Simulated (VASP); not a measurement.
Crystal: Mg.

```xyz
2
Lattice="3.2093 0.0000 0.0000 -1.6046 2.7793 0.0000 0.0000 0.0000 5.2103" Properties=species:S:1:pos:R:3 pbc="T T T"
Mg    0.0000    1.8529    1.3026
Mg    1.6047    0.9264    3.9077
```

| Property | Result |
| --- | --- |
| Program | VASP 6.6.1 |
| Task | relaxation of cell and atoms |
| Functional | LDA |
| Potentials or basis | VASP PAW LDA potentials, release 64 (Mg_sv) |
| Cutoff | 600 eV |
| k mesh | 7 × 7 × 4 |
| Occupations | gaussian, width 0.1 eV |
| Spin | no spin polarisation |

At the start: pressure -2.7 GPa; volume 23.24 Å³/atom.

How do energy, volume and symmetry change on relaxing?

Over 10 steps the energy falls by 21.8 meV/atom and the volume is 21.53 Å³/atom (-7.4 %); space group P6_3/mmc (No. 194, to 0.1 Å) before and after.

The path:
| step | energy change (eV) | largest force (eV/Å) | pressure (GPa) | volume (Å³) |
| --- | --- | --- | --- | --- |
| 1 | 0.0000 | 0.0000 | -2.65 | 46.47 |
| 2 | -0.0361 | 0.0000 | -0.85 | 43.93 |
| 3 | -0.0404 | 0.0000 | 0.05 | 42.89 |
| 4 | -0.0405 | 0.0000 | 0.25 | 42.72 |
| 5 | -0.0405 | 0.0000 | 0.13 | 42.80 |
| 6 | -0.0416 | 0.0000 | 0.05 | 42.92 |
| 7 | -0.0434 | 0.0000 | -0.20 | 43.29 |
| 8 | -0.0434 | 0.0000 | -0.13 | 43.22 |
| 9 | -0.0434 | 0.0000 | -0.16 | 43.26 |
| 10 | -0.0435 | 0.0000 | 0.02 | 43.05 |

Final structure:
```yaml
crystal:
  lattice:
    - [3.07201, 0.00000, 0.00000]
    - [-1.53600, 2.66044, 0.00000]
    - [0.00000, 0.00000, 5.26771]
  atoms:
    - { symbol: Mg, position: [0.33333, 0.66667, 0.25000] }
    - { symbol: Mg, position: [0.66667, 0.33333, 0.75000] }
```

Caveat: the cutoff is under 1.25 times the usual one of these potentials, so pressure, stress and relaxed cells hold a basis-set (Pulay) error.

Checking the settings:

There is a fault in the input of the VASP run above. ENCUT = 600 eV leaves little margin over the default cutoff (ENMAX) of the Mg_sv potential. An incomplete basis shows most in the stress, where it acts as a false pressure (Pulay stress), and so also in a relaxed cell. The usual choice for stresses is about 1.3 times the largest ENMAX.

So the calculation was run again with this line in the INCAR, and nothing else changed:

```
ENCUT = 650
```

|  | first run | second run |
| --- | --- | --- |
| relaxed volume per atom (Å³) | 21.53 | 21.49 |
| relaxed length of the first cell vector (Å) | 3.072 | 3.074 |
| relaxed length of the third cell vector (Å) | 5.268 | 5.252 |

Here the values hardly move, which could only be known by checking.

Both runs used VASP 6.6.1, the later one in a build with local bug fixes that don't change this comparison. The second took 56 s on one core of an Intel Xeon 6975P-C, on a shared host.

The calculation was started with:

```sh
cat potpaw_LDA.64/Mg_sv/POTCAR > POTCAR
mpirun -np 1 vasp_std > vasp.out
```
